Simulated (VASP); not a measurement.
# GW on TlBiS2: a test of the settings, part 2 of 2

How far does the GW correction to the gap of TlBiS2 depend on the settings? The starting structure is a measured crystal structure from the Crystallography Open Database. The atoms were first relaxed with LDA in that cell, in a run that isn't shown, and the relaxed structure is the one below.

VASP 6.6.1.

Results so far: G0W0 (response cutoff 100 eV, 4×4×4 mesh) 1.32 eV; G0W0 (response cutoff 160 eV, 4×4×4 mesh) 1.40 eV.

**4. GW0 with iterated eigenvalues (response cutoff 160 eV, 4×4×4 mesh)**

Level of this step: evGW0 on LDA; plane waves and PAW (Bi_d_GW, Tl_d_GW, S_GW) (VASP).

It reads the orbitals and their derivatives (WAVECAR and WAVEDER) of a run with the empty bands, which follows a ground-state run; neither is shown.

The input, INCAR:

```
SYSTEM = TlBiS2
PREC = Accurate
ENCUT = 300
ISMEAR = 0
SIGMA = 0.01
LREAL = .FALSE.
GGA = CA
NBANDS = 496
ALGO = EVGW0
NELMGW = 4
ENCUTGW = 160
NOMEGA = 40
PRECFOCK = Fast
NBANDSGW = 32
LWAVE = .FALSE.
LCHARG = .FALSE.
```

The input, POSCAR:

```
TlBiS2
1.0
   -4.1041000000      0.0000000000      0.0000000000
    2.0520500000     -3.5542548597      0.0000000000
    2.0520500000      1.1847516199      7.2906666667
Bi Tl S
1 1 2
Direct
    0.0000000000      0.0000000000      0.0000000000
    0.0000000000      0.5000000000      0.5000000000
    0.4764595997      0.7382297998      0.2146893995
    0.5235404003      0.2617702002      0.7853106005
```

The input, KPOINTS:

```
Automatic mesh
0
Gamma
4 4 4
0 0 0
```

Potentials, in the order of the species: Bi_d_GW, Tl_d_GW and S_GW (LDA family, release 64).

On the command line:

```bash
$ mpirun -np 8 vasp_std
```

Output:

```text
[banner, memory and clock lines left out]
running    8 mpi-ranks, on    1 nodes
[...]
[... a notice as in an earlier step ...]

 [... a notice as in an earlier step ...]

 LDA part: xc-table for (Slater(with rela. corr.)+CA(PZ))
 , standard interpolation
 found WAVECAR, reading the header
 POSCAR, INCAR and KPOINTS ok, starting setup
[...]
reading WAVECAR
 the WAVECAR file was read successfully
 initial charge from wavefunction
 available memory per node:     42.50 GB, setting MAXMEM to     43524

 The Fermi energy was updated, please check that it is located mid-gap
 values below the HOMO (VB) or above the LUMO (CB) will cause erroneous energies
 E-fermi :   3.3125

 calculate exact exchange contribution
 the WAVEDER file was read successfully
 [... a notice as in an earlier step ...]

energies w=
    0.000    0.000    2.644    0.000    5.273    0.000    7.875    0.000
   10.437    0.000   12.953    0.000   15.417    0.000   17.829    0.000
[...]
total number of BLAS operations      39453.55 Gflops
NQ=   9    0.2500    0.0000    0.2500,
|.........|.........|.........|.........|.........|.........|.........|.........
[... 6 lines left out ...]
NQ=  11    0.0000    0.2500    0.2500,
|.........|.........|.........|.........|.........|.........|.........|.........
 performed      29565000 updates of chi_q(r,r)
 total number of BLAS operations      56472.03 Gflops
NQ=  12    0.2500    0.2500    0.2500,
|.........|.........|.........|.........|.........|.........|.........|.........
 performed      32740000 updates of chi_q(r,r)
 total number of BLAS operations      62374.80 Gflops
NQ=  13    0.0000    0.0000    0.5000,
|.........|.........|.........|.........|.........|.........|.........|.........
 performed      34487000 updates of chi_q(r,r)
 total number of BLAS operations      65982.44 Gflops
 resolving degeneracies of screened two electron integrals

 calculate QP shifts <psi_nk| G(iteration)W_0 |psi_nk>: iteration 4
 entering main loop
```

Run time: 58 min. Hardware: 8 MPI ranks of Intel Xeon 6975P-C (Granite Rapids), shared host; peak memory 4.2 GiB.

OUTCAR, selected parts (step 4):

```text
 QP shifts <psi_nk| G(iteration)W_0 |psi_nk>: iteration 2
 k-point   1 :       0.0000    0.0000    0.0000
  band No. old QP-enery  QP-energies   sigma(KS)   T+V_ion+V_H  V^pw_x(r,r')   Z            occupation Imag(sigma)
    ...
     19      -0.0623      -0.1882     -13.9483      13.7345     -15.4411       0.8315       2.0000       0.8153
     20       0.5701       0.4479     -14.1492      14.5711     -15.5073       0.8245       2.0000       0.7341
     21       0.5701       0.4479     -14.1492      14.5711     -15.5073       0.8245       2.0000       0.7341
     22       2.6549       2.5875     -14.0669      16.6409     -14.0435       0.8331       2.0000       0.3747
     23       4.0578       4.0821      -9.9374      14.0235      -7.2563       0.8554       0.0000      -0.4959
     24       5.8799       5.9154     -10.6478      16.5693      -7.5560       0.8524       0.0000      -0.6261
     25       5.8799       5.9154     -10.6478      16.5693      -7.5560       0.8524       0.0000      -0.6261
     26       9.9328       9.9979      -9.6872      19.6952      -5.7816       0.8659       0.0000      -1.0016
    ...

 QP shifts <psi_nk| G(iteration)W_0 |psi_nk>: iteration 3
 k-point   1 :       0.0000    0.0000    0.0000
  band No. old QP-enery  QP-energies   sigma(KS)   T+V_ion+V_H  V^pw_x(r,r')   Z            occupation Imag(sigma)
    ...
     19      -0.1882      -0.2054     -13.9434      13.7345     -15.4411       0.8320       2.0000       0.8172
     20       0.4479       0.4310     -14.1437      14.5711     -15.5073       0.8251       2.0000       0.7361
     21       0.4479       0.4310     -14.1437      14.5711     -15.5073       0.8251       2.0000       0.7361
     22       2.5875       2.5770     -14.0660      16.6409     -14.0435       0.8335       2.0000       0.3747
     23       4.0821       4.0793      -9.9446      14.0235      -7.2563       0.8556       0.0000      -0.4983
     24       5.9154       5.9134     -10.6563      16.5693      -7.5560       0.8526       0.0000      -0.6285
     25       5.9154       5.9134     -10.6563      16.5693      -7.5560       0.8526       0.0000      -0.6285
     26       9.9979       9.9994      -9.6955      19.6952      -5.7816       0.8658       0.0000      -1.0047
    ...

 QP shifts <psi_nk| G(iteration)W_0 |psi_nk>: iteration 4
 k-point   1 :       0.0000    0.0000    0.0000
  band No. old QP-enery  QP-energies   sigma(KS)   T+V_ion+V_H  V^pw_x(r,r')   Z            occupation Imag(sigma)
    ...
     19      -0.2054      -0.2078     -13.9429      13.7345     -15.4411       0.8321       2.0000       0.8175
     20       0.4310       0.4286     -14.1430      14.5711     -15.5073       0.8251       2.0000       0.7364
     21       0.4310       0.4286     -14.1430      14.5711     -15.5073       0.8251       2.0000       0.7364
     22       2.5770       2.5752     -14.0660      16.6409     -14.0435       0.8335       2.0000       0.3746
     23       4.0793       4.0784      -9.9453      14.0235      -7.2563       0.8557       0.0000      -0.4985
     24       5.9134       5.9125     -10.6570      16.5693      -7.5560       0.8526       0.0000      -0.6287
     25       5.9134       5.9125     -10.6570      16.5693      -7.5560       0.8526       0.0000      -0.6287
     26       9.9994       9.9991      -9.6961      19.6952      -5.7816       0.8658       0.0000      -1.0050
    ...

[... 3 parts as in an earlier step ...]

[... 1 further part left out ...]
[key lines of the parts left out:]
E-fermi :   3.3125
```

GW0 with iterated eigenvalues (response cutoff 160 eV, 4×4×4 mesh): the quasiparticle gap on this mesh is 1.503 eV, +1.308 eV from the LDA gap on the same points, with 496 bands.

**5. G0W0 (response cutoff 100 eV, 6×6×6 mesh)**

It reads the orbitals and their derivatives (WAVECAR and WAVEDER) of a run with the empty bands, which follows a ground-state run; neither is shown.

Changes to INCAR since step 4:

```diff
@@ -7,6 +7,6 @@
 GGA = CA
-NBANDS = 496
+NBANDS = 248
 ALGO = EVGW0
-NELMGW = 4
-ENCUTGW = 160
+NELMGW = 1
+ENCUTGW = 100
 NOMEGA = 40
```

POSCAR is that of step 4.

The input, KPOINTS:

```
Automatic mesh
0
Gamma
6 6 6
0 0 0
```

On the command line:

```bash
$ mpirun -np 8 vasp_std
```

Output:

```text
[banner, memory and clock lines left out]
running    8 mpi-ranks, on    1 nodes
[...]
[... a notice as in an earlier step ...]

 [... a notice as in an earlier step ...]

 LDA part: xc-table for (Slater(with rela. corr.)+CA(PZ))
 , standard interpolation
 found WAVECAR, reading the header
 POSCAR, INCAR and KPOINTS ok, starting setup
[...]
reading WAVECAR
 the WAVECAR file was read successfully
 initial charge from wavefunction
 available memory per node:     41.76 GB, setting MAXMEM to     42766

 The Fermi energy was updated, please check that it is located mid-gap
 values below the HOMO (VB) or above the LUMO (CB) will cause erroneous energies
 E-fermi :   3.3137

 calculate exact exchange contribution
 the WAVEDER file was read successfully
 [... a notice as in an earlier step ...]

energies w=
    0.000    0.000    2.594    0.000    5.175    0.000    7.729    0.000
   10.246    0.000   12.718    0.000   15.141    0.000   17.513    0.000
[...]
total number of BLAS operations      57862.85 Gflops
NQ=  28    0.1667    0.0000    0.3333,
|.........|.........|.........|.........|.........|.........|.........|.........
 performed     128919000 updates of chi_q(r,r)
 total number of BLAS operations      60088.68 Gflops
NQ=  29    0.3333    0.0000    0.3333,
|.........|.........|.........|.........|.........|.........|.........|.........
 performed     133479000 updates of chi_q(r,r)
 total number of BLAS operations      62172.65 Gflops
NQ=  30    0.0000    0.1667    0.3333,
|.........|.........|.........|.........|.........|.........|.........|.........
 performed     138039000 updates of chi_q(r,r)
 total number of BLAS operations      64362.58 Gflops
NQ=  31    0.1667    0.1667    0.3333,
|.........|.........|.........|.........|.........|.........|.........|.........
 performed     142853000 updates of chi_q(r,r)
 total number of BLAS operations      66618.19 Gflops
NQ=  32    0.0000    0.0000    0.5000,
|.........|.........|.........|.........|.........|.........|.........|.........
 performed     145508000 updates of chi_q(r,r)
 total number of BLAS operations      67967.42 Gflops
 resolving degeneracies of screened two electron integrals

 calculate QP shifts <psi_nk| G(iteration)W_0 |psi_nk>: iteration 1
 entering main loop
```

Wall time 50 min (8 MPI ranks); peak memory 5.2 GiB.

Parts of OUTCAR (step 5):

```text
 QP shifts <psi_nk| G(iteration)W_0 |psi_nk>: iteration 1
 for sc-GW calculations column KS-energies equals QP-energies in previous step
 and V_xc(KS)=  KS-energies - (<T + V_ion + V_H > + <T+V_H+V_ion>^1  + <V_x>^1)
 k-point   1 :       0.0000    0.0000    0.0000
  band No.  KS-energies  QP-energies   sigma(KS)   V_xc(KS)     V^pw_x(r,r')   Z            occupation Imag(sigma)
    ...
     19       0.9665       0.1461     -13.7569     -12.7659     -15.4086       0.8278       2.0000       0.7907
     20       1.5657       0.8054     -13.9290     -13.0039     -15.3981       0.8219       2.0000       0.6936
     21       1.5657       0.8054     -13.9290     -13.0039     -15.3981       0.8219       2.0000       0.6936
     22       3.2214       2.9097     -13.8025     -13.4266     -13.9686       0.8293       2.0000       0.3522
     23       3.4060       4.2008      -9.6800     -10.6133      -7.3267       0.8516       0.0000      -0.4416
     24       4.9899       6.0429     -10.3386     -11.5774      -7.6579       0.8500       0.0000      -0.5610
     25       4.9899       6.0429     -10.3386     -11.5774      -7.6579       0.8500       0.0000      -0.5610
     26       8.5862      10.1336      -9.3231     -11.1098      -5.7900       0.8661       0.0000      -0.9274
    ...

[... 1 part as in an earlier step ...]

[... 2 further parts left out ...]
[key lines of the parts left out:]
E-fermi :   3.3137
```

G0W0 (response cutoff 100 eV, 6×6×6 mesh): the quasiparticle gap on this mesh is 1.291 eV, +1.107 eV from the LDA gap on the same points, with 248 bands.

**6. G0W0 (response cutoff 100 eV, 4×4×4 mesh, 10 empty bands)**

It reads the orbitals and their derivatives (WAVECAR and WAVEDER) of a run with the empty bands, which follows a ground-state run; neither is shown.

Changes to INCAR since step 5:

```diff
@@ -7,3 +7,3 @@
 GGA = CA
-NBANDS = 248
+NBANDS = 32
 ALGO = EVGW0
```

POSCAR is that of step 5.

The input, KPOINTS:

```
Automatic mesh
0
Gamma
4 4 4
0 0 0
```

On the command line:

```bash
$ mpirun -np 8 vasp_std
```

Output:

```text
[banner, memory and clock lines left out]
running    8 mpi-ranks, on    1 nodes
[...]
[... a notice as in an earlier step ...]

 [... a notice as in an earlier step ...]

 LDA part: xc-table for (Slater(with rela. corr.)+CA(PZ))
 , standard interpolation
 found WAVECAR, reading the header
 POSCAR, INCAR and KPOINTS ok, starting setup
[...]
reading WAVECAR
 the WAVECAR file was read successfully
 initial charge from wavefunction
 available memory per node:     40.45 GB, setting MAXMEM to     41422

 The Fermi energy was updated, please check that it is located mid-gap
 values below the HOMO (VB) or above the LUMO (CB) will cause erroneous energies
 E-fermi :   3.3125

 calculate exact exchange contribution
 the WAVEDER file was read successfully
 [... a notice as in an earlier step ...]

energies w=
    0.000    0.000    2.475    0.000    4.937    0.000    7.377    0.000
    9.784    0.000   12.152    0.000   14.475    0.000   16.752    0.000
[...]
total number of BLAS operations        406.63 Gflops
NQ=   9    0.2500    0.0000    0.2500,
|.........|.........|.........|.........|.........|.........|.........|.........
 performed        996000 updates of chi_q(r,r)
 total number of BLAS operations        470.76 Gflops
NQ=  10    0.5000    0.0000    0.2500,
|.........|.........|.........|.........|.........|.........|.........|.........
 performed       1130000 updates of chi_q(r,r)
 total number of BLAS operations        533.33 Gflops
NQ=  11    0.0000    0.2500    0.2500,
|.........|.........|.........|.........|.........|.........|.........|.........
 performed       1264000 updates of chi_q(r,r)
 total number of BLAS operations        599.05 Gflops
NQ=  12    0.2500    0.2500    0.2500,
|.........|.........|.........|.........|.........|.........|.........|.........
 performed       1410000 updates of chi_q(r,r)
 total number of BLAS operations        665.64 Gflops
NQ=  13    0.0000    0.0000    0.5000,
|.........|.........|.........|.........|.........|.........|.........|.........
 performed       1464000 updates of chi_q(r,r)
 total number of BLAS operations        693.47 Gflops
 resolving degeneracies of screened two electron integrals

 calculate QP shifts <psi_nk| G(iteration)W_0 |psi_nk>: iteration 1
 entering main loop
```

Elapsed: 85 s, on 8 MPI ranks; peak memory 1.9 GiB.

OUTCAR, selected parts (step 6):

```text
 QP shifts <psi_nk| G(iteration)W_0 |psi_nk>: iteration 1
 for sc-GW calculations column KS-energies equals QP-energies in previous step
 and V_xc(KS)=  KS-energies - (<T + V_ion + V_H > + <T+V_H+V_ion>^1  + <V_x>^1)
 k-point   1 :       0.0000    0.0000    0.0000
  band No.  KS-energies  QP-energies   sigma(KS)   V_xc(KS)     V^pw_x(r,r')   Z            occupation Imag(sigma)
    ...
     19       0.9672       1.0193     -12.7060     -12.7673     -15.4411       0.8485       2.0000       0.9861
     20       1.5659       1.6557     -12.8985     -13.0052     -15.5073       0.8413       2.0000       0.9017
     21       1.5659       1.6557     -12.8985     -13.0052     -15.5073       0.8413       2.0000       0.9017
     22       3.2151       4.0561     -12.4374     -13.4258     -14.0435       0.8509       2.0000       0.5110
     23       3.4100       5.3335      -8.4070     -10.6136      -7.2563       0.8717       0.0000      -0.3890
     24       4.9914       7.4442      -8.7784     -11.5779      -7.5560       0.8761       0.0000      -0.4946
     25       4.9914       7.4442      -8.7784     -11.5779      -7.5560       0.8761       0.0000      -0.4946
     26       8.5857      11.7933      -7.5516     -11.1095      -5.7816       0.9015       0.0000      -0.8448
    ...

[... 1 part as in an earlier step ...]

[... 2 further parts left out ...]
[key lines of the parts left out:]
E-fermi :   3.3125
```

G0W0 (response cutoff 100 eV, 4×4×4 mesh, 10 empty bands): the quasiparticle gap on this mesh is 1.277 eV, +1.083 eV from the LDA gap on the same points, with 32 bands.

**7. Comparison**

```tsv
run	LDA gap on the mesh (eV)	GW gap (eV)	correction (eV)	bands
G0W0 (response cutoff 100 eV, 4×4×4 mesh)	0.195	1.325	1.13	248
G0W0 (response cutoff 160 eV, 4×4×4 mesh)	0.195	1.403	1.208	496
GW0 with iterated eigenvalues (response cutoff 160 eV, 4×4×4 mesh)	0.195	1.503	1.308	496
G0W0 (response cutoff 100 eV, 6×6×6 mesh)	0.185	1.291	1.107	248
G0W0 (response cutoff 100 eV, 4×4×4 mesh, 10 empty bands)	0.195	1.277	1.083	32
```

**8. Summary of results**

```
gap, G0W0 (response cutoff 100 eV, 4×4×4 mesh)                          : 1.325 eV
gap, G0W0 (response cutoff 160 eV, 4×4×4 mesh)                          : 1.403 eV
gap, GW0 with iterated eigenvalues (response cutoff 160 eV, 4×4×4 mesh) : 1.503 eV
gap, G0W0 (response cutoff 100 eV, 6×6×6 mesh)                          : 1.291 eV
gap, G0W0 (response cutoff 100 eV, 4×4×4 mesh, 10 empty bands)          : 1.277 eV
```

**Reading.** The correction to the LDA gap of TlBiS2 is +1.130 eV at a response cutoff of 100 eV, +1.208 eV at a response cutoff of 160 eV. The number of bands rises with the cutoff. On a 6×6×6 mesh in place of 4×4×4 the correction is +1.107 eV against +1.130 eV. Iterating the eigenvalues in G raises the gap by +0.100 eV. With 10 empty bands alone, a slip made on purpose, the correction is +1.083 eV against +1.130 eV. Errors of the two band edges can cancel in a gap, so a value close to the better runs would prove nothing. VASP warns in its log that the frequency grid doesn't suit these quasiparticle energies and asks for more k-points, so these gaps are no firm results. Spin-orbit coupling is left out, which with elements this heavy can change the gap by tenths of an eV or more. From a response cutoff of 100 to 160 eV the correction still moves by +0.078 eV, so cutoff and bands aren't shown to be converged. The LDA gap along the bands, from another run on this structure, is 0.188 eV. On the 4×4×4 mesh it is 0.195 eV, so this mesh comes close to the edges. On the 6×6×6 mesh it is 0.185 eV, so this mesh comes close to the edges. Further runs on this material are not shown.

**Rerun on a finer frequency grid**

Before these numbers are used, one warning in the log of the run of step 4 needs an answer:

```text
 -----------------------------------------------------------------------------
|                                                                             |
|           W    W    AA    RRRRR   N    N  II  N    N   GGGG   !!!           |
|           W    W   A  A   R    R  NN   N  II  NN   N  G    G  !!!           |
|           W    W  A    A  R    R  N N  N  II  N N  N  G       !!!           |
|           W WW W  AAAAAA  RRRRR   N  N N  II  N  N N  G  GGG   !            |
|           WW  WW  A    A  R   R   N   NN  II  N   NN  G    G                |
|           W    W  A    A  R    R  N    N  II  N    N   GGGG   !!!           |
|                                                                             |
|     Automatic setting of frequency mesh for GW failed. Frequency mesh       |
|     properly not suitable for determining QP energies. Consider             |
|     increasing number of kpoints.                                           |
|                                                                             |
 -----------------------------------------------------------------------------
```

With NOMEGA = 40 and the range left to VASP, the grid reaches 331 eV, and near 10 eV its points lie 2.56 eV apart. Its first step, 2.64 eV, is too large beside a starting gap of 0.19 eV. The warning suggests more k points, but the grid itself can be refined on the same mesh. Unless CSHIFT is set, fewer frequencies also mean a wider broadening of the response, and a wide broadening shifts the quasiparticle levels.

The cure is more frequencies, with the end of the grid's dense part (OMEGAMAX) set by hand. CSHIFT is fixed as well, or the broadening would change with every grid. After a fresh ground state and empty bands, the GW step runs with these changes:

```diff
-NOMEGA = 40
+NOMEGA = 384
+MAXMEM = 1400
+OMEGAMAX = 30
+CSHIFT = 0.2
```

MAXMEM only caps each rank's memory. Started by `mpirun -np 31 vasp_std`, it gives these band edges in OUTCAR:

```text
 k-point   1 :       0.0000    0.0000    0.0000
  band No. old QP-enery  QP-energies   sigma(KS)   T+V_ion+V_H  V^pw_x(r,r')   Z            occupation Imag(sigma)
    ...
     22       2.9476       2.9454     -13.6962      16.6409     -14.0435       0.7346       2.0000       0.0314
     23       3.5887       3.5880     -10.4358      14.0235      -7.2563       0.7632       0.0000      -0.0433
```

The series that tests it:

| run | NOMEGA | OMEGAMAX (eV) | CSHIFT (eV) | spacing near 10 eV (eV) | grid warning | gap (eV) | wall time |
| --- | --- | --- | --- | --- | --- | --- | --- |
| first run | 40 | default | default | 2.56 | yes | 1.503 | 58 min |
| the same again | 40 | default | default | 2.56 | yes | 1.500 | 44 min |
| test | 192 | 30 | 0.4 | 0.12 | yes | 0.679 | 58 min |
| test | 192 | 30 | 0.2 | 0.12 | yes | 0.644 | 40 min |
| rerun | 384 | 30 | 0.2 | 0.07 | no | 0.643 | 60 min |
| test | 384 | 30 | 0.1 | 0.07 | no | 0.622 | 62 min |

Doubling the grid from 192 to 384 points moves the gap by 1 meV, and the warning is gone. Halving the broadening from 0.4 to 0.2 eV moves it by 35 meV, and halving it again by 20 meV. So the frequency integration is now good to about 0.05 eV. Differences are taken before rounding. The first run was on 8 MPI ranks of Intel Xeon 6975P-C (Granite Rapids), shared host. The new runs used another build of VASP 6.6.1, on 31 MPI ranks of AMD EPYC (Zen 4) in a virtual machine, shared host.

Each of these GW runs was repeated in this way:

| run | first gap (eV) | rerun (eV) | change (eV) | NOMEGA | last doubling (eV) | wall time, on various hosts |
| --- | --- | --- | --- | --- | --- | --- |
| G0W0 on LDA, 32 bands, ENCUTGW 100 eV, 4×4×4 mesh (step 6) | 1.277 | 0.392 | -0.885 | 40 → 384 | -0.001 | 85 s (8 ranks) → 2.4 min (8 ranks) |
| G0W0 on LDA, 248 bands, ENCUTGW 100 eV, 4×4×4 mesh | 1.325 | 0.507 | -0.818 | 40 → 384 | -0.002 | 6.3 min (8 ranks) → 3.6 min (16 ranks) |
| G0W0 on LDA, 496 bands, ENCUTGW 160 eV, 4×4×4 mesh | 1.403 | 0.581 | -0.822 | 40 → 384 | -0.003 | 16 min (8 ranks) → 11 min (16 ranks) |
| evGW0 on LDA, 496 bands, ENCUTGW 160 eV, 4×4×4 mesh (step 4) | 1.503 | 0.643 | -0.861 | 40 → 384 | -0.001 | 58 min (8 ranks) → 60 min (31 ranks) |
| G0W0 on LDA, 248 bands, ENCUTGW 100 eV, 6×6×6 mesh (step 5) | 1.291 | 0.535 | -0.756 | 40 → 384 | -0.002 | 50 min (8 ranks) → 38 min (31 ranks) |

The coarse grids put every gap too high, by 0.76 to 0.89 eV. The reruns' values replace them. The error isn't the same in every run: differences between these gaps change by up to 0.13 eV, so comparisons between the runs should be read from the reruns too. Any other number above that rests on the quasiparticle levels is still that of the coarse grid. Convergence in the bands, the response cutoff and the k mesh is a separate matter, which this test doesn't settle.

[Lines on the potential files, build, host, timing and source positions are cut from VASP's logs without a mark.]

[Logs are printed without paths, hosts, clocks, repeated set-up lines and the standing remarks that a program may print on its own settings, such as how far it seeks lower states.]

[Hosts, paths, dates, database ids (printed as entryN), source tags and the programs' standing remarks are cut or masked in the printed files.]
